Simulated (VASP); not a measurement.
# Cu2O (Cuprite): GW quasiparticle gap

Wanted: how far GW moves the Kohn-Sham levels of Cu2O (Cuprite). The cell has space group Pn-3m. The start is a cell from a database of measured crystal structures.

Program: VASP 6.6.1. Level of theory: LDA, no spin polarisation; plane waves and PAW (Cu_GW, O_GW), in the first sound run; inputs show where later runs differ. Results are calculated unless marked as measured.

**Measured values to reproduce.**

“Importance of surface oxygen vacancies for ultrafast hot carrier relaxation and transport in Cu2O” (2021, arxiv:2103.03167) quotes from earlier work for Cu2O, cuprite (literature value for bulk): band gap (direct band gap, experimental column) 2.17 eV.

Report form: the programs' logs are mostly left out.

The database entry behind the starting cell differs from later determinations by our own check (0.1 to 0.3 % short, probably kX units), so it need not match the best structure at ambient conditions.

## Step 1: The structure

It takes space group Pn-3m (No. 224, cubic). Conventional cell: a = 4.260 Å, b = 4.260 Å, c = 4.260 Å, α = 90.00°, β = 90.00°, γ = 90.00°. Nearest to Cu lie 2 O at 1.84 Å. O has 4 Cu at 1.84 Å nearest. Farther neighbours and most contacts between anions are not listed.

Structure file:

```cif
data_structure
_symmetry_space_group_name_H-M 'Pn-3m:1'
_symmetry_Int_Tables_number 224
_cell_length_a 4.2600
_cell_length_b 4.2600
_cell_length_c 4.2600
_cell_angle_alpha 90.000
_cell_angle_beta 90.000
_cell_angle_gamma 90.000
_cell_volume 77.31
loop_
_atom_site_label
_atom_site_type_symbol
_atom_site_symmetry_multiplicity
_atom_site_Wyckoff_symbol
_atom_site_fract_x
_atom_site_fract_y
_atom_site_fract_z
_atom_site_occupancy
Cu1 Cu 4 b 0.25000 0.25000 0.25000 1
O1 O 2 a 0.00000 0.00000 0.00000 1
```

## Step 2: Ground state

The orbitals come from a self-consistent LDA run with a tight EDIFF and a narrow smearing. KPOINTS_OPT adds the bands along a path, which shows whether the mesh holds the band edges.

INCAR reads:

```
SYSTEM = Cu2O
PREC = Accurate
ENCUT = 440
EDIFF = 1E-08
NELM = 100
ISMEAR = 0
SIGMA = 0.01
LREAL = .FALSE.
ALGO = Normal
GGA = CA
NBANDS = 34
LASPH = .TRUE.
LORBIT = 11
LWAVE = .TRUE.
LCHARG = .FALSE.
KPAR = 8
```

POSCAR reads:

```
Cu2O
1.0
    4.2600000000      0.0000000000      0.0000000000
    0.0000000000      4.2600000000      0.0000000000
    0.0000000000      0.0000000000      4.2600000000
Cu O
4 2
Direct
    0.2500000000      0.2500000000      0.2500000000
    0.2500000000      0.7500000000      0.7500000000
    0.7500000000      0.7500000000      0.2500000000
    0.7500000000      0.2500000000      0.7500000000
    0.0000000000      0.0000000000      0.0000000000
    0.5000000000      0.5000000000      0.5000000000
```

KPOINTS reads:

```
Automatic mesh
0
Gamma
4 4 4
0 0 0
```

KPOINTS_OPT reads:

```
Line mode
12
Line-mode
Reciprocal
  0.00000000   0.00000000   0.00000000 GAMMA
  0.00000000   0.50000000   0.00000000 X

  0.00000000   0.50000000   0.00000000 X
  0.50000000   0.50000000   0.00000000 M

  0.50000000   0.50000000   0.00000000 M
  0.00000000   0.00000000   0.00000000 GAMMA

  0.00000000   0.00000000   0.00000000 GAMMA
  0.50000000   0.50000000   0.50000000 R

  0.50000000   0.50000000   0.50000000 R
  0.00000000   0.50000000   0.00000000 X

  0.50000000   0.50000000   0.00000000 M
  0.50000000   0.50000000   0.50000000 R
```

PAW data sets: Cu_GW and O_GW (LDA family, release 64).

Launch:

```sh
$ mpirun -np 8 vasp_std
```

It took 65 s on 8 MPI ranks of AMD EPYC 7R43, shared host; peak memory 1.2 GiB; 8.5 min of CPU time.

Numbers from this step:

* free energy (TOTEN): -32.63 eV
* Fermi energy: 3.179 eV
* pressure: -10.29 GPa
* least gap on mesh and path: 0.5423 eV
* least direct gap on mesh and path: 0.5423 eV

The highest empty bands on the path are converged less tightly, to about 0.1 eV. Electronic bands along the path, in eV, zero at the valence-band top; v1 is the highest filled band, c1 the lowest empty one:

```
          point     v4     v3     v2     v1    c1    c2    c3    c4
              Γ  -1.56   0.00   0.00   0.00  0.54  1.22  1.22  7.88
0.45 of the way  -1.57  -1.24  -0.13  -0.13  0.99  1.99  2.49  7.23
              X  -1.18  -1.18  -0.41  -0.41  2.27  2.27  4.22  4.22
0.55 of the way  -1.24  -1.24  -0.57  -0.57  2.21  2.21  3.87  3.87
              M  -1.20  -1.20  -0.67  -0.67  1.91  1.91  3.85  3.85
0.55 of the way  -1.52  -1.19  -0.54  -0.24  1.35  2.48  3.01  5.72
              Γ  -1.56   0.00   0.00   0.00  0.54  1.22  1.22  7.88
0.55 of the way  -1.42  -0.85  -0.85  -0.56  2.04  3.18  3.18  4.37
              R  -1.02  -0.57  -0.57  -0.57  2.44  2.44  2.44  4.86
0.55 of the way  -1.33  -1.11  -0.67  -0.57  2.32  2.80  3.19  4.42
              X  -1.18  -1.18  -0.41  -0.41  2.27  2.27  4.22  4.22
      jump to M  -1.20  -1.20  -0.67  -0.67  1.91  1.91  3.85  3.85
0.45 of the way  -0.99  -0.99  -0.86  -0.60  1.71  3.31  3.39  3.39
              R  -1.02  -0.57  -0.57  -0.57  2.44  2.44  2.44  4.86
```

Of the projections kept (Cu, O), the largest for each band there; the rest of the weight can lie on other orbitals:

| point | v4 | v3 | v2 | v1 | c1 | c2 | c3 | c4 |
| --- | --- | --- | --- | --- | --- | --- | --- | --- |
| Γ | Cu 1.00 | Cu 0.85 | Cu 0.85 | Cu 0.85 | Cu 0.85 | Cu 1.00 | Cu 1.00 | Cu 0.65 |
| X | Cu 0.83 | Cu 0.83 | Cu 0.87 | Cu 0.87 | Cu 0.63 | Cu 0.63 | Cu 1.00 | Cu 1.00 |
| M | Cu 0.84 | Cu 0.84 | Cu 0.87 | Cu 0.87 | Cu 0.87 | Cu 0.87 | Cu 0.51 | Cu 0.51 |
| Γ | Cu 1.00 | Cu 0.85 | Cu 0.85 | Cu 0.85 | Cu 0.85 | Cu 1.00 | Cu 1.00 | Cu 0.65 |
| R | Cu 0.97 | Cu 0.92 | Cu 0.92 | Cu 0.92 | Cu 0.55 | Cu 0.55 | Cu 0.55 | Cu 0.63 |
| X | Cu 0.83 | Cu 0.83 | Cu 0.87 | Cu 0.87 | Cu 0.63 | Cu 0.63 | Cu 1.00 | Cu 1.00 |

The cell has a gap of 0.542 eV on mesh and path and a pressure of -10.3 GPa, which holds the misfit of the given cell and coordinates with this functional, and any error of cutoff, mesh and data sets.

## Step 3: Empty bands

The next step needs empty bands that the ground-state run didn't converge, so the Hamiltonian is diagonalised exactly for NBANDS bands, in a single step. LOPTICS writes the k-derivatives of the orbitals (WAVEDER), which give the long-wavelength limit of the screening.

INCAR reads:

```
SYSTEM = Cu2O
PREC = Accurate
ENCUT = 440
ISMEAR = 0
SIGMA = 0.01
LREAL = .FALSE.
GGA = CA
NBANDS = 128
LASPH = .TRUE.
ALGO = Exact
NELM = 1
LWAVE = .TRUE.
LCHARG = .FALSE.
LOPTICS = .TRUE.
NEDOS = 1000
CSHIFT = 0.1
```

POSCAR is that of step 2.

KPOINTS is that of step 2.

Launch:

```sh
$ mpirun -np 8 vasp_std
```

Wall time 48 s (8 MPI ranks); peak memory 1.6 GiB.

The gap is read at the computed k points alone, so it is an upper bound if they miss the band edges.

A gap read on the k-mesh alone can miss the band edges.

Numbers from this step:

| Property | Result |
| --- | --- |
| gap on the k-mesh | 0.5423 eV |
| least direct gap on the k-mesh | 0.5423 eV |

WAVECAR now holds 128 bands for 56 electrons. Its independent-particle dielectric tensor has xx, yy, zz = 11.7, 11.7, 11.7 on this mesh, which isn't tested for convergence in mesh or bands and lacks local fields.

## Step 4: G0W0, ENCUTGW 80, bands in the sums 128

This step: G0W0 on LDA, no spin polarisation; plane waves and PAW (Cu_GW, O_GW) (VASP 6.6.1).

One pass of GW corrects the levels to first order, with G and W from the starting orbitals.

INCAR reads:

```
SYSTEM = Cu2O
PREC = Accurate
ENCUT = 440
ISMEAR = 0
SIGMA = 0.01
LREAL = .FALSE.
GGA = CA
NBANDS = 128
LASPH = .TRUE.
ALGO = EVGW0
NELMGW = 1
ENCUTGW = 80
NOMEGA = 48
PRECFOCK = Fast
NBANDSGW = 40
LWAVE = .FALSE.
LCHARG = .FALSE.
```

POSCAR is that of step 3.

KPOINTS is that of step 3.

Launch:

```sh
$ mpirun -np 8 vasp_std
```

Run time: 4.7 min. Hardware: 8 MPI ranks; peak memory 1.4 GiB.

Numbers from this step:

```
quasiparticle gap on the mesh                 : 1.511 eV
smallest direct quasiparticle gap on the mesh : 1.511 eV
gap of the starting orbitals on the mesh      : 0.5423 eV
```

GW takes the gap from 0.542 to 1.511 eV. The value holds for 128 bands, ENCUTGW = 80 eV and this mesh, and isn't shown to be converged in them. VASP warns that the automatic setting of its frequency mesh failed and advises more k points, so the value is in doubt.

## Step 5: Empty bands

This step: LDA, no spin polarisation; plane waves and PAW (Cu_GW, O_GW) (VASP 6.6.1).

The empty bands are made again, for the run that follows.

INCAR reads:

```
SYSTEM = Cu2O
PREC = Accurate
ENCUT = 440
ISMEAR = 0
SIGMA = 0.01
LREAL = .FALSE.
GGA = CA
NBANDS = 208
LASPH = .TRUE.
ALGO = Exact
NELM = 1
LWAVE = .TRUE.
LCHARG = .FALSE.
LOPTICS = .TRUE.
NEDOS = 1000
CSHIFT = 0.1
```

POSCAR is that of step 4.

KPOINTS is that of step 4.

Launch:

```sh
$ mpirun -np 8 vasp_std
```

Elapsed: 48 s, on 8 MPI ranks; peak memory 1.6 GiB; 6.3 min of CPU time.

WAVECAR now holds 208 bands for 56 electrons.

## Step 6: G0W0, ENCUTGW 110, bands in the sums 208

This step: G0W0 on LDA, no spin polarisation; plane waves and PAW (Cu_GW, O_GW) (VASP 6.6.1).

ENCUTGW rises to 110 eV and the bands with it, to about the number of plane waves under that cutoff.

INCAR reads:

```
SYSTEM = Cu2O
PREC = Accurate
ENCUT = 440
ISMEAR = 0
SIGMA = 0.01
LREAL = .FALSE.
GGA = CA
NBANDS = 208
LASPH = .TRUE.
ALGO = EVGW0
NELMGW = 1
ENCUTGW = 110
NOMEGA = 48
PRECFOCK = Fast
NBANDSGW = 40
LWAVE = .FALSE.
LCHARG = .FALSE.
```

POSCAR is that of step 5.

KPOINTS is that of step 5.

Launch:

```sh
$ mpirun -np 8 vasp_std
```

Wall time 7.3 min (8 MPI ranks); peak memory 1.8 GiB; 58 min of CPU time.

The gap is now 1.477 eV, -35 meV against the GW run before. VASP warns that the automatic setting of its frequency mesh failed and advises more k points, so the value is in doubt.

## Step 7: Empty bands

This step: LDA, no spin polarisation; plane waves and PAW (Cu_GW, O_GW) (VASP 6.6.1).

INCAR reads:

```
SYSTEM = Cu2O
PREC = Accurate
ENCUT = 440
ISMEAR = 0
SIGMA = 0.01
LREAL = .FALSE.
GGA = CA
NBANDS = 296
LASPH = .TRUE.
ALGO = Exact
NELM = 1
LWAVE = .TRUE.
LCHARG = .FALSE.
LOPTICS = .TRUE.
NEDOS = 1000
CSHIFT = 0.1
```

POSCAR is that of step 6.

KPOINTS is that of step 6.

Launch:

```sh
$ mpirun -np 8 vasp_std
```

Elapsed: 41 s, on 8 MPI ranks; peak memory 1.6 GiB.

WAVECAR now holds 296 bands for 56 electrons.

## Step 8: G0W0, ENCUTGW 140, bands in the sums 296

This step: G0W0 on LDA, no spin polarisation; plane waves and PAW (Cu_GW, O_GW) (VASP 6.6.1).

ENCUTGW rises to 140 eV and the bands with it, to about the number of plane waves under that cutoff.

INCAR reads:

```
SYSTEM = Cu2O
PREC = Accurate
ENCUT = 440
ISMEAR = 0
SIGMA = 0.01
LREAL = .FALSE.
GGA = CA
NBANDS = 296
LASPH = .TRUE.
ALGO = EVGW0
NELMGW = 1
ENCUTGW = 140
NOMEGA = 48
PRECFOCK = Fast
NBANDSGW = 40
LWAVE = .FALSE.
LCHARG = .FALSE.
```

POSCAR is that of step 7.

KPOINTS is that of step 7.

Launch:

```sh
$ mpirun -np 8 vasp_std
```

It took 11 min on 8 MPI ranks; peak memory 2.4 GiB.

The gap is now 1.474 eV, -2 meV against the GW run before. VASP warns that the automatic setting of its frequency mesh failed and advises more k points, so the value is in doubt.

## Step 9: Summary

This step: GW series: G0W0 on LDA; plane waves and PAW (VASP 6.6.1).

Derived from the runs above.

Numbers from this step:

```yaml
gap_extrapolated_to_a_complete_basis: 1.440 eV
direct_gap_extrapolated_to_a_complete_basis: 1.440 eV
```

Cost is wall time times ranks on a shared host, with the step that makes the empty bands. GW runs:

```
level  bands  ENCUTGW (eV)  NOMEGA  k mesh  starting gap (eV)  quasiparticle gap (eV)  direct gap (eV)  cost (core minutes)
 G0W0    128            80      48   4x4x4             0.5423                   1.512            1.512                43.73
 G0W0    208           110      48   4x4x4             0.5423                   1.477            1.477                65.08
 G0W0    296           140      48   4x4x4             0.5423                   1.474            1.474                95.61
```

## Step 10: What came out

* G0W0 on LDA, 296 bands, ENCUTGW 140 eV, NOMEGA 48, mesh 4×4×4: 0.542 → 1.474 eV
* G0W0 on LDA, 128 bands, ENCUTGW 80 eV, NOMEGA 48, mesh 4×4×4: 0.542 → 1.511 eV
* gap at a complete basis (linear in ENCUTGW^-3/2): 1.44 eV

**Reading.** G0W0 gives a quasiparticle gap of 1.474 eV on the mesh, 0.93 eV over the LDA gap on the same mesh. On mesh and path the starting valence top lies at Γ and the conduction bottom at Γ, so the starting gap is direct. Both points lie on the GW mesh. The steps of the series move the gap by -35, -2 meV; the last costs 1.5 times the one before. The last step lies within a tolerance of 30 meV, picked for this account, and the last two together move the gap by -37 meV. Extrapolated from the last three points to a complete basis, the gap is 1.44 eV, -34 meV from the dearest run. The extrapolation removes the error of the response basis alone, at this mesh, ENCUT and data set. In Cu_GW the d shell is in the valence without all the semicore s and p states of the same shell; those stay frozen in the core, and how far that moves the GW gap wasn't tested here. The given cell is kept, although it stands at -10.3 GPa at LDA and ENCUT = 440 eV, which holds the mismatch of the given cell with this functional and any basis-set error. VASP warned that the automatic setting of its frequency mesh failed, and advised more k points, in all GW runs. Those values are in doubt. Not tabulated here, as repeats of values shown or as unfit to read for their mesh, reference level or band range: eps2 curves (empty bands); eps1 curves and static values (empty bands); gaps (empty bands).

Computed beside measured:

| quantity | measured | LDA | G0W0 on LDA |
| --- | --- | --- | --- |
| band gap (direct gap) (eV) | 2.17 | 0.54 (-1.63 eV) | 1.47 (-0.70 eV) |

Measured values from arxiv:2103.03167 (2021).

Verdict: The band gap is off by -0.70 eV at G0W0 on LDA: a clear miss. Zero-point and thermal motion shift the measured gap.

## Rerun on a finer frequency grid

Before these numbers are used, one warning in the log of the run of step 6 needs an answer:

```text
 -----------------------------------------------------------------------------
|                                                                             |
|           W    W    AA    RRRRR   N    N  II  N    N   GGGG   !!!           |
|           W    W   A  A   R    R  NN   N  II  NN   N  G    G  !!!           |
|           W    W  A    A  R    R  N N  N  II  N N  N  G       !!!           |
|           W WW W  AAAAAA  RRRRR   N  N N  II  N  N N  G  GGG   !            |
|           WW  WW  A    A  R   R   N   NN  II  N   NN  G    G                |
|           W    W  A    A  R    R  N    N  II  N    N   GGGG   !!!           |
|                                                                             |
|     Automatic setting of frequency mesh for GW failed. Frequency mesh       |
|     properly not suitable for determining QP energies. Consider             |
|     increasing number of kpoints.                                           |
|                                                                             |
 -----------------------------------------------------------------------------
```

With NOMEGA = 48 and the range left to VASP, the grid reaches 137 eV, and near 10 eV its points lie 0.58 eV apart. Its first step, 0.30 eV, is too large beside a starting gap of 0.54 eV. The warning suggests more k points, but the grid itself can be refined on the same mesh. A coarse grid also brings a wide broadening, because the default CSHIFT goes as OMEGAMAX/NOMEGA, and that shifts the quasiparticle levels.

The cure is more frequencies, with the end of the grid's dense part (OMEGAMAX) set by hand. CSHIFT is fixed as well, or the broadening would change with every grid. After a fresh ground state and empty bands, the GW step runs with these changes:

```diff
-NOMEGA = 48
+NOMEGA = 384
+MAXMEM = 1400
+OMEGAMAX = 30
+CSHIFT = 0.2
```

MAXMEM only caps each rank's memory. Started by `mpirun -np 16 vasp_std`, it gives these band edges in OUTCAR:

```text
 k-point   1 :       0.0000    0.0000    0.0000
  band No.  KS-energies  QP-energies   sigma(KS)   V_xc(KS)     V^pw_x(r,r')   Z            occupation Imag(sigma)
    ...
     28       3.0543       2.9081     -20.1132     -19.8904     -26.2760       0.6563       2.0000       0.0610
     29       3.5967       4.3416     -17.9257     -19.0306     -16.7010       0.6742       0.0000      -0.0442
```

The series that tests it:

| run | NOMEGA | OMEGAMAX (eV) | CSHIFT (eV) | spacing near 10 eV (eV) | grid warning | gap (eV) | wall time |
| --- | --- | --- | --- | --- | --- | --- | --- |
| first run | 48 | default | default | 0.58 | yes | 1.477 | 7.3 min |
| the same again | 48 | default | default | 0.58 | yes | 1.477 | 92 s |
| test | 192 | 30 | 0.4 | 0.21 | no | 1.466 | 97 s |
| test | 192 | 30 | 0.2 | 0.21 | no | 1.433 | 97 s |
| rerun | 384 | 30 | 0.2 | 0.14 | no | 1.433 | 1.9 min |
| test | 384 | 30 | 0.1 | 0.14 | no | 1.423 | 1.9 min |

Doubling the grid from 192 to 384 points moves the gap by under 1 meV, and the warning is gone. Halving the broadening from 0.4 to 0.2 eV moves it by 33 meV, and halving it again by 10 meV. So the frequency integration is now good to about 0.03 eV. The first run was on 8 MPI ranks of AMD EPYC 7R43 (Zen 3), shared host. The new runs used another build of VASP 6.6.1, on 16 MPI ranks of AMD EPYC (Zen 5) in a virtual machine, shared host.

Each of these GW runs was repeated in this way:

| run | first gap (eV) | rerun (eV) | change (eV) | NOMEGA | last doubling (eV) | wall time, on various hosts |
| --- | --- | --- | --- | --- | --- | --- |
| G0W0 on LDA, 128 bands, ENCUTGW 80 eV (step 4) | 1.511 | 1.472 | -0.040 | 48 → 384 | 0.000 | 4.7 min (8 ranks) → 5.9 min (8 ranks) |
| G0W0 on LDA, 208 bands, ENCUTGW 110 eV (step 6) | 1.477 | 1.433 | -0.043 | 48 → 384 | 0.000 | 7.3 min (8 ranks) → 1.9 min (16 ranks) |
| G0W0 on LDA, 296 bands, ENCUTGW 140 eV (step 8) | 1.474 | 1.433 | -0.041 | 48 → 384 | 0.000 | 11 min (8 ranks) → 3.2 min (8 ranks) |

The coarse grids put every gap about 0.04 eV too high. The reruns' values replace them. Differences between these gaps change by up to 0.004 eV. The gap extrapolated in ENCUTGW^(-3/2) (from 3 runs) becomes 1.396 eV in place of 1.440 eV. Anything else that rests on VASP's first quasiparticle levels still carries the first grid's error. The reruns keep the bands, response cutoff and k mesh of the first, so they say nothing about convergence in those.

[Lines on the potential files, build, host, timing and source positions are cut from VASP's logs without a mark.]

[Logs are printed without paths, hosts, clocks, repeated set-up lines and the standing remarks that a program may print on its own settings, such as how far it seeks lower states.]

[Hosts, paths, dates, database ids (printed as entryN), source tags and the programs' standing remarks are cut or masked in the printed files.]

[Pressures printed for these runs are not shown converged in the cutoff: they can be off by several GPa and have the wrong sign.]

[In band tables of VASP the shares of atoms and orbitals are scaled to a sum of 1 inside the atoms' spheres.]
